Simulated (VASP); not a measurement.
Write the native input for VASP 6.6.1 that does the following.

* Task: single point
* Functional: PBE
* Potentials or basis: VASP PAW PBE potentials, release 64 (Al, Ru_pv, H)
* Cutoff: 520 eV
* k mesh: 3 × 3 × 3
* Occupations: fermi-dirac, width 1 eV
* Spin: no spin polarisation
* Dipole correction: no
* Further INCAR settings: LREAL = Auto; ALGO = Normal; EDIFF = 1e-06; NBANDS = 82

The structure of Al8HRu8 (a cell with a defect) (H interstitial hop) lies in POSCAR:

```
Al8HRu8
1.0
    6.1881700300      0.0000000000      0.0000000000
    0.0000000000      6.1881700300      0.0000000000
    0.0000000000      0.0000000000      6.1881700300
Al Ru H
8 8 1
Direct
   -0.0009002661      0.0042990092     -0.0092914383
   -0.0009023669      0.0042896365      0.5097014117
   -0.0009020437      0.4960615150     -0.0006345979
   -0.0009051141      0.4960590910      0.5010545904
    0.4990956915      0.0005694737     -0.0031705658
    0.4991023170      0.0005691505      0.5035874879
    0.4990979538      0.4937042753     -0.0038546129
    0.4991010242      0.4937037905      0.5042746054
    0.2484598827      0.2473354792      0.2502109658
    0.2500540535      0.2495891342      0.7502069235
    0.2646376864      0.7439357642      0.2502129050
    0.2478614829      0.7475129121      0.7502074082
    0.7497332778      0.2473332169      0.2502061179
    0.7481439549      0.2495894574      0.7502095090
    0.7335598372      0.7439347946      0.2502085419
    0.7503345864      0.7475175985      0.7502099938
   -0.0009015589     -0.1747537632      0.2501823629
```

These files were run (other wordings do the same):

INCAR

```
ALGO = Normal ; EDIFF = 1E-6
ENCUT = 520 ; GGA = PE
ISIF = 2 ; ISMEAR = -1
LASPH = T ; LCHARG = T
LELF = T ; LREAL = Auto
LVHAR = T ; LWAVE = F
NBANDS = 82 ; NELM = 60
PREC = Accurate ; SIGMA = 1.0
```

KPOINTS

```
k-points
0
Gamma
  3 3 3
```

Potentials or basis: VASP PAW PBE potentials, release 64 (Al, Ru_pv, H).

Command:

```bash
$ cat potpaw_PBE.64/Al/POTCAR potpaw_PBE.64/Ru_pv/POTCAR potpaw_PBE.64/H/POTCAR > POTCAR
$ mpirun -np 1 vasp_std > vasp.out
```

It gave:

```
Pressure      : 1.6 GPa
Largest force : 0.008 eV/Å
```

Run time: 7.8 min on 1 thread of Intel(R) Xeon(R) Platinum 8488C (Sapphire Rapids), with other jobs on the host, peak memory 0.43 GiB.

Follow-up:

There is a warning in the output of the VASP run above:

```
Your highest band is occupied at some k-points! Unless you are
performing a calculation for an insulator or semiconductor, without
unoccupied bands, you have included TOO FEW BANDS!! Please increase
the parameter NBANDS in file INCAR to ensure that the highest band
is unoccupied at all k-points. It is always recommended to include
a few unoccupied bands to accelerate the convergence of
molecular-dynamics runs (even for insulators or semiconductors),
since the presence of unoccupied bands improves wavefunction
prediction and helps to suppress 'band-crossings'.
```

With 82 bands the highest one wasn't always empty. A run without an empty band can't tell whether further states should be occupied, and if they should, its results are off.

So the calculation was run again with this line in the INCAR, all else as before:

```
NBANDS = 115
```

The warning no longer appears.

|  | first run | second run |
| --- | --- | --- |
| energy per atom, σ → 0 (eV) | -6.9043 | -6.8796 |
| pressure (GPa) | 1.57 | 2.35 |

With the change the energy per atom rises by 0.0247 eV and the pressure rises by 0.78 GPa. As far as this setting goes, the second run's values are the better ones. The other settings and the input cell are as before, and weren't tested.

Both runs used VASP 6.6.1, the later one in a build with local bug fixes that don't change this comparison. The second took 5.2 min on one core of an Intel Xeon 6975P-C, on a shared host.
